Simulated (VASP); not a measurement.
Ir:

```
Ir
1.0
     2.74805    0.00000    0.00000
    -1.37403    2.37988    0.00000
     0.00000    0.00000   20.04030
Ir
9
Direct
  0.00000 0.00000 0.00000
  0.33333 0.66667 0.11111
  0.00000 0.00000 0.22222
  0.33333 0.66667 0.33333
  0.66667 0.33333 0.44444
  0.33333 0.66667 0.55556
  0.66667 0.33333 0.66667
  0.00000 0.00000 0.77778
  0.66667 0.33333 0.88889
```

* Program: VASP 6.6.1
* Task: relaxation of cell and atoms
* Functional: PBE
* Potentials or basis: VASP PAW PBE potentials, release 64 (Ir)
* Cutoff: 600 eV
* k mesh: 18 × 18 × 3
* Occupations: gaussian, width 0.1 eV
* Spin: no spin polarisation

At the start: pressure 0.0 GPa; volume 14.56 Å³/atom.

Q: How do energy, volume and symmetry change on relaxing?

A: Over 7 steps the energy falls by 2.6 meV/atom; space group R-3m (No. 166, to 0.1 Å) before and after.

Step by step:
```csv
step,energy change (eV),largest force (eV/Å),pressure (GPa),volume (Å³)
1,0.0000,0.3561,0.03,131.06
2,-0.0216,0.0037,-0.08,131.11
3,-0.0225,0.0570,-0.09,131.10
4,-0.0231,0.0285,0.33,130.95
5,-0.0234,0.0049,0.18,131.00
6,-0.0231,0.0086,-0.49,131.26
7,-0.0235,0.0017,0.02,131.07
```

Final structure:
```
Ir
1.0
     2.74086    0.00000    0.00000
    -1.37043    2.37366    0.00000
     0.00000    0.00000   20.14567
Ir
9
Direct
  0.00000 0.00000 0.00000
  0.33333 0.66667 0.11029
  0.00000 0.00000 0.22305
  0.33333 0.66667 0.33333
  0.66667 0.33333 0.44362
  0.33333 0.66667 0.55638
  0.66667 0.33333 0.66667
  0.00000 0.00000 0.77695
  0.66667 0.33333 0.88971
```

Caveat: the highest band isn't always empty, so the run may have too few bands.

Cost: the PBE cell relaxation behind this (9 atoms in its input) took 38 min on 4 MPI ranks of virtual AMD Turin. Command: `mpirun -np 4 vasp_std > vasp.out`. The host was shared with other jobs, which can slow a run.

Follow-up:

The output of the VASP run above holds a warning:

```
Your highest band is occupied at some k-points! Unless you are
performing a calculation for an insulator or semiconductor, without
unoccupied bands, you have included TOO FEW BANDS!! Please increase
the parameter NBANDS in file INCAR to ensure that the highest band
is unoccupied at all k-points. It is always recommended to include
a few unoccupied bands to accelerate the convergence of
molecular-dynamics runs (even for insulators or semiconductors),
since the presence of unoccupied bands improves wavefunction
prediction and helps to suppress 'band-crossings'.
```

With 48 bands the highest one wasn't always empty. A run without an empty band can't tell whether further states should be occupied, and if they should, its results are off.

The run was repeated with this line in the INCAR, all else as before:

```
NBANDS = 68
```

The warning no longer appears.

|  | first run | second run |
| --- | --- | --- |
| relaxed volume per atom (Å³) | 14.56 | 14.56 |
| relaxed length of the first cell vector (Å) | 2.741 | 2.741 |
| relaxed length of the third cell vector (Å) | 20.146 | 20.146 |

Here the values hardly move, which could only be known by checking.

Both runs used VASP 6.6.1, the later one in a build with local bug fixes. The second took 57 min on one core of an Intel Xeon 6975P-C, on a shared host.
